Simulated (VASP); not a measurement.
Write the native input for VASP 6.6.1 that does the following.

```
Task                            : G0W0 quasiparticle levels
Functional                      : PBE
Potentials or basis             : VASP PAW PBE potentials, release 64 (Pb_d_GW, Te_GW)
Cutoff                          : 500 eV
k mesh                          : 2 × 2 × 2
Occupations                     : gaussian, width 0.01 eV
Spin                            : no spin polarisation
Dipole correction               : no
GW scheme                       : G0W0
GW iterations                   : 1
Cutoff of the response function : 150
Frequency points                : 48
Empty bands                     : 120
Further INCAR settings          : ALGO = EVGW0; EDIFF = 1e-08; NBANDS = 131
```

TePb:

```xyz
2
Lattice="0.0000 3.2678 3.2678 3.2678 0.0000 3.2678 3.2678 3.2678 0.0000" Properties=species:S:1:pos:R:3 pbc="T T T"
Pb    0.0000    0.0000    0.0000
Te    3.2678    3.2678    3.2678
```

The input as run:

POSCAR

```
TePb
1.0
    0.0000000000      3.2678368520      3.2678368520
    3.2678368520      0.0000000000      3.2678368520
    3.2678368520      3.2678368520      0.0000000000
Pb Te
1 1
Direct
    0.0000000000      0.0000000000      0.0000000000
    0.5000000000      0.5000000000      0.5000000000
```

INCAR.step1

```
PREC = Accurate ; ENCUT = 500
EDIFF = 1E-8 ; ISMEAR = 0
SIGMA = 0.01 ; LREAL = F
LASPH = T ; NELM = 80
ALGO = Normal ; LWAVE = T
LCHARG = F ; GGA = PE
```

INCAR.step2

```
PREC = Accurate ; ENCUT = 500
EDIFF = 1E-8 ; ISMEAR = 0
SIGMA = 0.01 ; LREAL = F
LASPH = T ; NELM = 1
ALGO = Exact ; LWAVE = T
LCHARG = F ; GGA = PE
NBANDS = 131 ; LOPTICS = T
ISTART = 1
```

INCAR.step3

```
PREC = Accurate ; ENCUT = 500
EDIFF = 1E-8 ; ISMEAR = 0
SIGMA = 0.01 ; LREAL = F
LASPH = T ; ALGO = EVGW0
LWAVE = F ; LCHARG = F
GGA = PE ; NELMGW = 1
NBANDS = 131 ; ENCUTGW = 150.0
NOMEGA = 48 ; PRECFOCK = Fast
ISTART = 1 ; NBANDSGW = 19
```

KPOINTS

```
Automatic mesh
0
Gamma
  2 2 2
```

Potentials or basis: VASP PAW PBE potentials, release 64 (Pb_d_GW, Te_GW).

Run with:

```bash
$ cat potpaw_PBE.64/Pb_d_GW/POTCAR potpaw_PBE.64/Te_GW/POTCAR > POTCAR
$ cp INCAR.step1 INCAR
$ mpirun -np 1 vasp_std > vasp.out
$ cp INCAR.step2 INCAR
$ mpirun -np 1 vasp_std > vasp.out
$ cp INCAR.step3 INCAR
$ mpirun -np 1 vasp_std > vasp.out
```

Results of the run:

* Quasiparticle gap: 1.39 eV
* Least direct quasiparticle gap: 1.39 eV
* Band gap of the starting levels on the mesh: 0.65 eV
* Least direct gap of the starting levels on the mesh: 0.65 eV

Caveat: the k points lie up to 0.83 Å⁻¹ apart; screening cutoff and mesh are small and nothing is extrapolated, so the quasiparticle values aren't converged; spin-orbit coupling is left out, which moves the levels of the heavy elements.

Run time: 61 s on 1 thread of AMD EPYC 9R45 (Zen 5) (shared host), peak memory 0.58 GiB.

A second look at the settings:

There is a warning in the output of the VASP run above:

```
Automatic setting of frequency mesh for GW failed. Frequency mesh
properly not suitable for determining QP energies. Consider
increasing number of kpoints.
```

The frequency grid, with NOMEGA = 48 and OMEGAMAX left to VASP, is too coarse for a Kohn–Sham gap of 0.65 eV. The warning speaks of k-points, but it appears when OMEGAMAX/NOMEGA is more than about half the Kohn–Sham gap, and a denser frequency grid ends it on the same k mesh.

So the calculation was run again with these lines in the INCAR, all else as before:

```
NOMEGA = 112
OMEGAMAX = 30
```

The warning no longer appears. A third run, with NOMEGA = 208, tests whether that is enough.

|  | first run | second run | third run |
| --- | --- | --- | --- |
| quasiparticle gap (eV) | 1.39 | 1.08 | 1.07 |

The coarse grid made the gap 0.31 eV wider than the second run's. Refining further moves it by only 0.01 eV, so about 1.07 eV is the value to keep from these settings. The k mesh, the bands and the response cutoff are unchanged, so this says nothing about their convergence.

All runs used VASP 6.6.1, the later ones in a build with local bug fixes that don't change this comparison. The second took 92 s on one core of an Intel Xeon Platinum 8259CL, on a shared host.
